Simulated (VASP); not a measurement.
# A VASP study of Co2TeS (RPBE): structure first, properties next, part 3 of 4

What structure does Co2TeS take at this level, and what are its properties? The cell is invented: it takes the structure of a Materials Project entry for Mg2TeS (space group 160 there), with some of its atoms replaced by other elements, volume scaled by an estimate. It may not be a known or stable phase.

VASP 6.6.1; RPBE, spin-polarised from a ferromagnetic start; plane waves and PAW (Te, Co, S); invented cell.

Still holding for the runs below: The magnetic state follows from one typed start and may not be the lowest.

So far. Step 3 (Full relaxation (RPBE)): It ends with a largest force of 0.009 eV/Å and a pressure of -0.01 GPa. Step 4 (Density, ELF and potential (RPBE)): In this run the pressure is -0.08 GPa, small enough to go on. The relaxed cell has a = 3.757, c = 17.932 Å (conventional setting).

**5. Band structure (RPBE)**

Levels along the symmetry lines show where the bands peak and cross; KPOINTS_OPT computes them in the converged potential.

Contents of INCAR:

```
SYSTEM = Co2TeS
PREC = Accurate
ENCUT = 400
EDIFF = 1E-06
NELM = 100
ISMEAR = -1
SIGMA = 0.05
LREAL = .FALSE.
ALGO = Normal
GGA = RP
NBANDS = 31
ISPIN = 2
MAGMOM = -0.026 0.566 0.481 0.041
LMAXMIX = 4
LORBIT = 11
LWAVE = .FALSE.
LCHARG = .FALSE.
KPAR = 2
```

Contents of POSCAR:

```
Co2TeS
1.0
    1.8784615242      1.0845302393      5.9772850919
   -1.8784615242      1.0845302393      5.9772850919
    0.0000000000     -2.1690604786      5.9772850919
Te Co S
1 2 1
Direct
    0.8809363647      0.8809363647      0.8809363647
    0.0239557777      0.0239557777      0.0239557777
    0.4817333976      0.4817333976      0.4817333976
    0.3633771300      0.3633771300      0.3633771300
```

Contents of KPOINTS:

```
Automatic mesh
0
Gamma
7 7 7
0 0 0
```

Contents of KPOINTS_OPT:

```
Line mode
16
Line-mode
Reciprocal
  0.00000000   0.00000000   0.00000000 GAMMA
  0.50000000   0.00000000   0.00000000 L

  0.50000000   0.00000000   0.00000000 L
  0.50000000   0.18861412  -0.18861412 B1

  0.81138588   0.50000000   0.18861412 B
  0.50000000   0.50000000   0.50000000 Z

  0.50000000   0.50000000   0.50000000 Z
  0.00000000   0.00000000   0.00000000 GAMMA

  0.00000000   0.00000000   0.00000000 GAMMA
  0.34430706   0.00000000  -0.34430706 X

  0.65569294   0.34430706   0.00000000 Q
  0.50000000   0.50000000   0.00000000 F

  0.50000000   0.50000000   0.00000000 F
  0.65569294   0.65569294   0.18861412 P1

  0.65569294   0.65569294   0.18861412 P1
  0.50000000   0.50000000   0.50000000 Z

  0.50000000   0.00000000   0.00000000 L
  0.81138588   0.34430706   0.34430706 P
```

PAW data sets: Te, Co and S (PBE family, release 64).

The run is started by

```console
> mpirun -np 2 vasp_std
```

The program printed:

```text
[... set-up lines as in an earlier step ...]
 entering main loop
       N       E                     dE             d eps       ncg     rms          rms(c)
DAV:   1     0.172237510140E+03    0.17224E+03   -0.94101E+03  5456   0.774E+02
DAV:   2    -0.716774336088E+01   -0.17941E+03   -0.16227E+03  5743   0.209E+02
DAV:   3    -0.215976303706E+02   -0.14430E+02   -0.13897E+02  6705   0.679E+01
[... 3 lines left out ...]
DAV:   7    -0.203547017150E+02    0.51187E+01   -0.11516E+01  7068   0.650E+01    0.905E+00
DAV:   8    -0.219905318979E+02   -0.16358E+01   -0.10774E+01  7138   0.401E+01    0.187E+01
DAV:   9    -0.201068795835E+02    0.18837E+01   -0.76762E+00  7182   0.264E+01    0.212E+00
DAV:  10    -0.201197696324E+02   -0.12890E-01   -0.15807E-01  6611   0.275E+00    0.934E-01
DAV:  11    -0.201211179686E+02   -0.13483E-02   -0.86442E-03  8422   0.848E-01    0.557E-01
DAV:  12    -0.201234066746E+02   -0.22887E-02   -0.25076E-03  7401   0.617E-01    0.250E-01
DAV:  13    -0.201242254368E+02   -0.81876E-03   -0.17122E-03  8109   0.437E-01    0.824E-02
DAV:  14    -0.201243236706E+02   -0.98234E-04   -0.35943E-04  6475   0.146E-01    0.564E-02
DAV:  15    -0.201243471583E+02   -0.23488E-04   -0.27227E-05  7287   0.502E-02    0.340E-02
DAV:  16    -0.201243565630E+02   -0.94047E-05   -0.14618E-05  7006   0.419E-02    0.168E-02
DAV:  17    -0.201243606042E+02   -0.40412E-05   -0.86883E-06  6766   0.307E-02    0.661E-03
DAV:  18    -0.201243616649E+02   -0.10607E-05   -0.19544E-06  5155   0.143E-02    0.339E-03
DAV:  19    -0.201243619075E+02   -0.24257E-06   -0.94089E-07  3664   0.779E-03
   1 F= -.20124362E+02 E0= -.20110664E+02  d E =-.273966E-01  mag=     1.0710
 Start KPOINTS_OPT (optional k-point list driver)
k-point batch [1-44\144]
       N       E                     dE             ncg
DAV:   1     0.129923010622E+05   -0.16916E+05     5456
DAV:   2     0.522079244186E+04   -0.77715E+04     5778
DAV:   3     0.461570438664E+04   -0.60509E+03     6641
DAV:   4     0.460112741192E+04   -0.14577E+02     6454
DAV:   5     0.460066581638E+04   -0.46160E+00     7631
DAV:   6     0.460064761693E+04   -0.18199E-01     7094
DAV:   7     0.460064727132E+04   -0.34560E-03     7876
DAV:   8     0.460064726913E+04   -0.21891E-05     4560
DAV:   9     0.460064726866E+04   -0.47321E-06     4352
[...]
k-point batch [133-144\144]
       N       E                     dE             ncg
DAV:   1     0.263841893661E+05   -0.70676E+04     1488
DAV:   2     0.242462764098E+05   -0.21379E+04     1551
DAV:   3     0.240792762481E+05   -0.16700E+03     1846
DAV:   4     0.240753053539E+05   -0.39709E+01     1779
DAV:   5     0.240751738838E+05   -0.13147E+00     2037
DAV:   6     0.240751678253E+05   -0.60584E-02     1979
DAV:   7     0.240751677411E+05   -0.84209E-04     2091
DAV:   8     0.240751677405E+05   -0.62443E-06     1403
```

Wall time 12 min (2 MPI ranks of AMD EPYC 7R43, shared host); peak memory 0.67 GiB.

OUTCAR, selected parts (step 5):

```text
The static configuration has the point symmetry C_3v.

 Found     44 irreducible k-points:

   k-points           NKPTS =     44   k-points in BZ     NKDIM =     44   number of bands    NBANDS=     31

   NELECT =      30.0000    total number of electrons

 E-fermi :   7.4949

 spin component 1
 k-point     1 :       0.0000    0.0000    0.0000
  band No.  band energies     occupation
    ...
      9       5.8004      1.00000
     10       5.9748      1.00000
     11       5.9748      1.00000
     12       6.0678      1.00000
     13       6.0678      1.00000
     14       8.4967      0.00000
     15       8.4967      0.00000
     16       8.6821      0.00000
     17       9.8106      0.00000
     18       9.8106      0.00000
    ...

 k-point     2 :       0.1429   -0.0000   -0.0000
  band No.  band energies     occupation
    ...
     10       5.8663      1.00000
     11       5.8827      1.00000
     12       6.1178      1.00000
     13       6.1874      1.00000
     14       7.4598      0.66881
     15       8.2033      0.00000
     16       8.7148      0.00000
     17       8.9432      0.00000
     18       9.2610      0.00000
     19      11.7403      0.00000
    ...

 k-point     3 :       0.2857   -0.0000   -0.0000
  band No.  band energies     occupation
    ...
     10       5.6901      1.00000
     11       5.7894      1.00000
     12       6.1816      1.00000
     13       6.2950      1.00000
     14       6.6516      1.00000
     15       7.5233      0.36148
     16       7.5683      0.18710
     17       8.4283      0.00000
     18       8.4560      0.00000
     19      12.2172      0.00000
    ...

 k-point     4 :       0.4286    0.0000   -0.0000
  band No.  band energies     occupation
    ...
     12       6.0991      1.00000
     13       6.2344      1.00000
     14       6.4555      1.00000
     15       6.9791      0.99997
     16       7.1542      0.99890
     17       7.7359      0.00801
     18       8.0087      0.00003
     19      12.1106      0.00000
     20      12.5650      0.00000
     21      13.7371      0.00000
    ...

  Total       -0.0307893     -0.0307893     -0.0449833      0.0000000      0.0000000      0.0000000
  in kB       -0.6751672     -0.6751671     -0.9864223      0.0000000      0.0000000      0.0000000
  external PRESSURE =      -0.7789189 kB  Pullay stress =       0.0000000 kB

 POSITION                                       TOTAL-FORCE (eV/Angst)
 -----------------------------------------------------------------------------------
      0.00000      0.00000     15.79682         0.000000      0.000000     -0.000444
      0.00000      0.00000      0.42957         0.000000      0.000000      0.004200
      0.00000      0.00000      8.63837         0.000000      0.000000     -0.009692
      0.00000      0.00000      6.51603         0.000000      0.000000      0.005936
 -----------------------------------------------------------------------------------
    total drift:                               -0.000000     -0.000003      0.000009

  FREE ENERGIE OF THE ION-ELECTRON SYSTEM (eV)
  ---------------------------------------------------
  free  energy   TOTEN  =       -20.1243619075 eV

  energy  without entropy=      -20.0969653187  energy(sigma->0) =      -20.11066361

 magnetization (x)
# of ion       s       p       d       tot
------------------------------------------
    1        0.009  -0.034  -0.002  -0.026
    2        0.007   0.005   0.555   0.567
    3        0.015   0.009   0.457   0.480
    4        0.003   0.038   0.000   0.041
--------------------------------------------------
tot          0.034   0.018   1.010   1.062

[... 8 parts as in an earlier step ...]

[... 9 further parts left out ...]
```

Spin-orbit coupling is off here; with elements this heavy it splits and shifts levels by tenths of an eV or more.

This step gave:

- SCF cycles: 19
- bands: 31
- pressure: -0.07789 GPa

Spin up. Electronic bands along the path, in eV, zero at the Fermi level; # counts the bands kept, so #1 is VASP's band 3:

```tsv
point	#11	#12	#13	#14	#15	#16	#17	#18
Γ	-1.43	1.00	1.00	1.19	2.32	2.32	3.60	5.36
0.47 of the way	-1.21	-0.64	0.33	0.40	1.20	1.21	4.67	5.33
L	-1.25	-1.13	-0.61	-0.29	0.06	0.46	4.60	5.02
0.47 of the way	-1.23	-1.05	-0.82	-0.52	-0.13	0.60	5.27	6.03
B1	-1.17	-1.10	-0.92	-0.40	-0.01	0.77	4.15	5.43
jump to B	-1.17	-1.10	-0.92	-0.40	-0.01	0.77	4.15	5.43
0.47 of the way	-1.04	-0.77	-0.32	0.19	0.51	1.11	4.59	5.60
Z	-1.24	0.31	1.51	1.51	1.78	1.78	4.31	5.61
0.53 of the way	-1.46	0.81	1.17	1.17	2.13	2.13	3.99	5.29
Γ	-1.43	1.00	1.00	1.19	2.32	2.32	3.60	5.36
0.47 of the way	-1.26	-0.79	-0.18	0.17	0.44	1.54	5.35	5.89
X	-1.18	-1.04	-0.98	-0.44	-0.01	0.73	4.19	5.85
jump to Q	-1.18	-1.04	-0.98	-0.44	-0.01	0.73	4.19	5.85
0.53 of the way	-1.22	-1.18	-0.93	-0.22	0.32	1.03	3.66	5.39
F	-1.25	-1.17	-0.93	-0.28	0.85	1.14	3.54	4.26
0.47 of the way	-1.25	-1.16	-0.90	-0.27	0.84	1.05	3.60	4.30
P1	-1.25	-1.13	-0.83	-0.26	0.78	0.79	3.80	4.41
0.47 of the way	-0.92	-0.59	0.01	0.12	0.87	1.37	4.48	5.04
Z	-1.24	0.31	1.51	1.51	1.78	1.78	4.31	5.61
jump to L	-1.25	-1.13	-0.61	-0.29	0.06	0.46	4.60	5.02
0.47 of the way	-1.25	-1.13	-0.68	-0.27	0.25	0.56	4.42	4.94
P	-1.25	-1.13	-0.83	-0.26	0.78	0.79	3.80	4.41
```

Of the projections kept (Te, Co, S), the largest for each band there; the rest of the weight can lie on other orbitals:

```tsv
point	#11	#12	#13	#14	#15	#16	#17	#18
Γ	Co 0.99	Co 0.66	Co 0.66	Co 0.55	Co 0.54	Co 0.54	Co 0.54	Te 0.60
L	Co 0.99	Co 0.95	Co 0.87	Co 0.92	Co 0.84	Co 0.72	Co 0.75	Co 0.70
B1	Co 0.98	Co 0.98	Co 0.96	Co 0.92	Co 0.83	Co 0.75	Co 0.61	Co 0.68
B	Co 0.98	Co 0.98	Co 0.96	Co 0.92	Co 0.83	Co 0.75	Co 0.61	Co 0.68
Z	Co 0.92	Co 0.82	Co 0.74	Co 0.74	Co 0.50	Co 0.50	Co 0.68	Te 0.49
Γ	Co 0.99	Co 0.66	Co 0.66	Co 0.55	Co 0.54	Co 0.54	Co 0.54	Te 0.60
```

Spin down. Electronic bands along the path, in eV, zero at the Fermi level; # counts the bands kept, so #1 is VASP's band 3:

```tsv
point	#10	#11	#12	#13	#14	#15	#16	#17
Γ	-0.83	-0.83	1.29	1.29	1.44	2.62	2.62	3.70
0.47 of the way	-0.87	-0.69	-0.23	0.67	0.82	1.50	1.52	4.77
L	-0.98	-0.86	-0.76	-0.23	0.24	0.53	0.86	4.70
0.47 of the way	-1.12	-0.83	-0.68	-0.39	0.07	0.40	0.97	5.37
B1	-1.16	-0.79	-0.67	-0.45	0.10	0.48	1.12	4.24
jump to B	-1.16	-0.79	-0.67	-0.45	0.10	0.48	1.12	4.24
0.47 of the way	-0.88	-0.70	-0.34	0.14	0.56	0.88	1.45	4.70
Z	-1.07	-0.85	0.69	1.87	1.87	2.04	2.04	4.42
0.53 of the way	-0.95	-0.95	1.12	1.47	1.47	2.44	2.44	4.10
Γ	-0.83	-0.83	1.29	1.29	1.44	2.62	2.62	3.70
0.47 of the way	-0.88	-0.78	-0.38	0.22	0.64	0.82	1.82	5.43
X	-1.15	-0.78	-0.65	-0.48	0.08	0.49	1.08	4.29
jump to Q	-1.15	-0.78	-0.65	-0.48	0.08	0.49	1.08	4.29
0.53 of the way	-1.07	-0.84	-0.76	-0.47	0.27	0.69	1.37	3.80
F	-1.06	-0.85	-0.82	-0.49	0.22	1.15	1.45	3.70
0.47 of the way	-1.09	-0.85	-0.81	-0.47	0.23	1.14	1.37	3.76
P1	-1.08	-0.86	-0.78	-0.39	0.25	1.10	1.14	3.96
0.47 of the way	-0.88	-0.57	-0.13	0.41	0.50	1.24	1.67	4.58
Z	-1.07	-0.85	0.69	1.87	1.87	2.04	2.04	4.42
jump to L	-0.98	-0.86	-0.76	-0.23	0.24	0.53	0.86	4.70
0.47 of the way	-1.02	-0.86	-0.77	-0.28	0.26	0.68	0.93	4.55
P	-1.08	-0.86	-0.78	-0.39	0.25	1.10	1.14	3.96
```

Of the projections kept (Te, Co, S), the largest for each band there; the rest of the weight can lie on other orbitals:

```tsv
point	#10	#11	#12	#13	#14	#15	#16	#17
Γ	Co 0.99	Co 0.99	Co 0.69	Co 0.69	Co 0.58	Co 0.59	Co 0.59	Co 0.54
L	Co 0.94	Co 0.99	Co 0.96	Co 0.90	Co 0.94	Co 0.86	Co 0.78	Co 0.73
B1	Co 0.99	Co 0.98	Co 0.98	Co 0.97	Co 0.94	Co 0.85	Co 0.79	Co 0.62
B	Co 0.99	Co 0.98	Co 0.98	Co 0.97	Co 0.94	Co 0.85	Co 0.79	Co 0.62
Z	Co 0.98	Co 0.93	Co 0.83	Co 0.77	Co 0.77	Co 0.56	Co 0.56	Co 0.66
Γ	Co 0.99	Co 0.99	Co 0.69	Co 0.69	Co 0.58	Co 0.59	Co 0.59	Co 0.54
```

There is no gap at this level.

**6. Total and projected DOS (RPBE)**

Here the states are counted by energy and projected on the atoms. The mesh is finer than in the run before.

Changes to INCAR since step 5:

```diff
@@ -5,3 +5,3 @@
 NELM = 100
-ISMEAR = -1
+ISMEAR = -5
 SIGMA = 0.05
@@ -18 +18,2 @@
 KPAR = 2
+NEDOS = 2001
```

POSCAR is that of step 5.

Contents of KPOINTS:

```
Automatic mesh
0
Gamma
10 10 10
0 0 0
```

The run is started by

```console
> mpirun -np 2 vasp_std
```

The program printed:

```text
[... set-up lines as in an earlier step ...]
 entering main loop
       N       E                     dE             d eps       ncg     rms          rms(c)
DAV:   1     0.173618031881E+03    0.17362E+03   -0.94503E+03 14384   0.775E+02
DAV:   2    -0.709873965881E+01   -0.18072E+03   -0.16345E+03 15203   0.209E+02
DAV:   3    -0.215800329535E+02   -0.14481E+02   -0.13965E+02 17641   0.681E+01
[... 14 lines left out ...]
DAV:  18    -0.201159468950E+02    0.11228E-05   -0.14635E-06 13932   0.107E-02    0.574E-03
DAV:  19    -0.201159446055E+02    0.22894E-05   -0.30397E-06 11921   0.870E-03    0.681E-03
DAV:  20    -0.201159447450E+02   -0.13949E-06   -0.45728E-07  7913   0.482E-03
   1 F= -.20115945E+02 E0= -.20115945E+02  d E =0.000000E+00  mag=     1.2343
 -----------------------------------------------------------------------------
|                                                                             |
|           W    W    AA    RRRRR   N    N  II  N    N   GGGG   !!!           |
|           W    W   A  A   R    R  NN   N  II  NN   N  G    G  !!!           |
|           W    W  A    A  R    R  N N  N  II  N N  N  G       !!!           |
|           W WW W  AAAAAA  RRRRR   N  N N  II  N  N N  G  GGG   !            |
|           WW  WW  A    A  R   R   N   NN  II  N   NN  G    G                |
|           W    W  A    A  R    R  N    N  II  N    N   GGGG   !!!           |
|                                                                             |
|     Tetrahedron method does not include variations of the Fermi             |
|     occupations, so forces and stress will be inaccurate. We suggest        |
|     using a different smearing scheme ISMEAR = 1 or 2 for metals in         |
|     relaxations.                                                            |
|                                                                             |
 -----------------------------------------------------------------------------
```

Run time: 14 min. Hardware: 2 MPI ranks; peak memory 0.92 GiB.

Parts of OUTCAR (step 6):

```text
   k-points           NKPTS =    116   k-points in BZ     NKDIM =    116   number of bands    NBANDS=     31

   NELECT =      30.0000    total number of electrons

 E-fermi :   7.5022

 spin component 1
 k-point     1 :       0.0000    0.0000    0.0000
  band No.  band energies     occupation
    ...
      9       5.7532      1.00000
     10       5.9346      1.00000
     11       5.9346      1.00000
     12       6.0317      1.00000
     13       6.0317      1.00000
     14       8.4589      0.00000
     15       8.4589      0.00000
     16       8.6665      0.00000
     17       9.7847      0.00000
     18       9.7847      0.00000
    ...

 k-point     2 :       0.1000    0.0000    0.0000
  band No.  band energies     occupation
    ...
      9       5.7213      1.00000
     10       5.8704      1.00000
     11       5.8800      1.00000
     12       6.0658      1.00000
     13       6.0969      1.00000
     14       7.7826      0.11651
     15       8.3038      0.00000
     16       8.9036      0.00000
     17       9.1443      0.00000
     18       9.4882      0.00000
    ...

  Total        0.0215014      0.0215014      0.0140522      0.0000000      0.0000000     -0.0000000
  in kB        0.4714963      0.4714963      0.3081448      0.0000000      0.0000000     -0.0000000
  external PRESSURE =       0.4170458 kB  Pullay stress =       0.0000000 kB

 POSITION                                       TOTAL-FORCE (eV/Angst)
 -----------------------------------------------------------------------------------
      0.00000      0.00000     15.79682         0.000000      0.000000      0.012215
      0.00000      0.00000      0.42957         0.000000     -0.000000      0.029977
      0.00000      0.00000      8.63837         0.000000     -0.000000     -0.015611
      0.00000      0.00000      6.51603         0.000000     -0.000000     -0.026581
 -----------------------------------------------------------------------------------
    total drift:                                0.000000     -0.000003      0.000015

  FREE ENERGIE OF THE ION-ELECTRON SYSTEM (eV)
  ---------------------------------------------------
  free  energy   TOTEN  =       -20.1159447450 eV

  energy  without entropy=      -20.1159447450  energy(sigma->0) =      -20.11594475

 magnetization (x)
# of ion       s       p       d       tot
------------------------------------------
    1        0.010  -0.040  -0.002  -0.031
    2        0.009   0.009   0.682   0.699
    3        0.016   0.009   0.480   0.504
    4        0.004   0.046   0.000   0.049
--------------------------------------------------
tot          0.038   0.024   1.160   1.222

[... 6 parts as in an earlier step ...]

[... 15 further parts left out ...]
```

With tetrahedra the forces and stress of a metal are not exact derivatives of the energy.

Numbers from this step:

```yaml
scf_cycles: 20
irreducible_k_points: 116
fermi_energy: 7.502 eV
pressure: 0.04170 GPa
moment_of_the_cell_from_the_last_line_of_the_log: 1.234 μB
dos_at_the_fermi_level: 2.783 states/eV/cell
```

Spin moment in the PAW sphere by atom:

```tsv
atom	spin moment in the PAW sphere (μB)
Te1	-0.031
Co2	0.699
Co3	0.504
S4	0.049
```

The density of states has structure finer than the step of the table below, so its rows give means over 1 eV, whole bins alone (the curve runs from -12.0 to 4.97 eV). Peaks (eV: height): total up -1.7: 7.46, -1.4: 6.01, -1.3: 7.22, -1.2: 6.57; total down -1.6: 5.95, -1.2: 6.53, -0.8: 8.24, 0.3: 5.33; Co d up -1.7: 6.46, -1.4: 5.26, -1.3: 6.37, -1.2: 5.72; Co d down -1.6: 4.66, -1.2: 5.54, -0.9: 4.46, -0.8: 7.43; Te p up -4.0: 0.395, -3.6: 0.774, -3.4: 0.648, -3.0: 0.710.

States under -12.0 eV and over 5.0 eV are left out. Density of states against energy, zero at the Fermi level; means over each step; 7 of 11 lines; values in states/eV/cell:

```tsv
energy (eV)	total up	total down	Co d up	Co d down	Te p up	Te p down	S p up
-11	0.381	0.327	0.0121	0.00969	3.5e-4	2.9e-4	7.7e-4
-10	0	0	0	0	0	0	0
-9	0	0	0	0	0	0	0
-8	0	0	0	0	0	0	0
-7	0	0	0	0	0	0	0
-6	1.51	1.32	0.185	0.128	0.123	0.116	0.385
-5	1.53	1.49	0.387	0.314	0.0775	0.0976	0.467
-4	1.59	1.30	0.504	0.304	0.322	0.226	0.164
-3	1.35	1.80	0.667	0.714	0.300	0.453	0.0435
-2	3.44	0.900	2.87	0.708	0.0394	0.0106	0.0151
-1	3.13	4.55	2.62	3.84	0.0435	0.0548	0.0506
0	1.87	1.98	1.25	1.52	0.0976	0.0415	0.127
1	1.54	1.88	0.768	1.13	0.242	0.199	0.132
2	0.189	0.526	0.0794	0.264	0.0454	0.0866	0.0190
3	0	0.00229	0	0.00113	0	4.6e-4	0
4	0.416	0.317	0.0666	0.0595	0.00926	0.00653	0.0160
```

The finer mesh and the other smearing move the Fermi level by +0.01 eV from the 7×7×7 run, a small shift, which tests the Fermi level alone. Of the states within 0.3 eV of the Fermi level, the largest shares in the PAW spheres are Co d 71 % and S p 6 %. The rest lies in smaller channels or between the spheres.

**Correction: LASPH was left off**

The input of the band run in step 5 doesn't set LASPH, which is off by default. Inside the PAW spheres, exchange and correlation then miss part of what the density's non-spherical shape contributes. That usually matters most for d and f shells, such as those of Co, and VASP doesn't warn of it.

The rerun turns LASPH on. Its thresholds are tighter too, and the first input is also run with tightened thresholds, to tell their effect from the setting's. Changes to INCAR:

```diff
-EDIFF = 1E-06
+EDIFF = 1E-08
-NELM = 100
+NELM = 300
-KPAR = 2
+KPAR = 4
+LASPH = .TRUE.
```

KPAR shares the k points among the ranks. Started by `mpirun -np 4 vasp_std`, it ends with:

```text
DAV:  19    -0.201520629833E+02   -0.31307E-06   -0.19564E-06  8342   0.139E-02    0.276E-03
DAV:  20    -0.201520630780E+02   -0.94735E-07   -0.47450E-07  8359   0.658E-03    0.125E-03
DAV:  21    -0.201520630818E+02   -0.38108E-08   -0.59623E-08  6798   0.176E-03
   1 F= -.20152063E+02 E0= -.20139823E+02  d E =-.244798E-01  mag=     1.0960
```

The runs side by side:

| run | LASPH | pressure (GPa) | largest force (eV/Å) | wall time |
| --- | --- | --- | --- | --- |
| first run | off | -0.08 | 0.010 | 12 min |
| tighter thresholds | off | -0.08 | 0.010 | 3.7 min |
| rerun | on | 0.02 | 0.044 | 3.7 min |

The first run was on 2 MPI ranks of AMD EPYC 7R43 (Zen 3), shared host. The new runs used another build of VASP 6.6.1, on 4 MPI ranks of AMD EPYC (Zen 4) in a virtual machine, shared host.

Other runs of this study shared this setting, and were rerun too:

| run | quantity | first | rerun | wall time, on various hosts |
| --- | --- | --- | --- | --- |
| RPBE cell relaxation | lattice constant a (Å) | 3.757 | 3.755 | 34 min (2 ranks) → 8.4 min (8 ranks) |
|  | lattice constant c (Å) | 17.932 | 17.959 |  |
| RPBE density-of-states run (step 6), with tighter thresholds too in the rerun | largest atomic moment (μB) | 0.699 | 0.648 | 14 min (2 ranks) → 3.7 min (4 ranks) |
|  | largest force (eV/Å) | 0.030 | 0.047 |  |

The largest force goes from 0.010 to 0.044 eV/Å. Single force components change by up to 0.044 eV/Å. These values supersede the first ones. Other numbers and conclusions above still rest on the first settings, and may be off too.

(Part 3 of 4 ends here.)

[Lines on the potential files, build, host, timing and source positions are cut from VASP's logs without a mark.]

[Logs are printed without paths, hosts, clocks, repeated set-up lines and the standing remarks that a program may print on its own settings, such as how far it seeks lower states.]

[Hosts, paths, dates, database ids (printed as entryN), source tags and the programs' standing remarks are cut or masked in the printed files.]
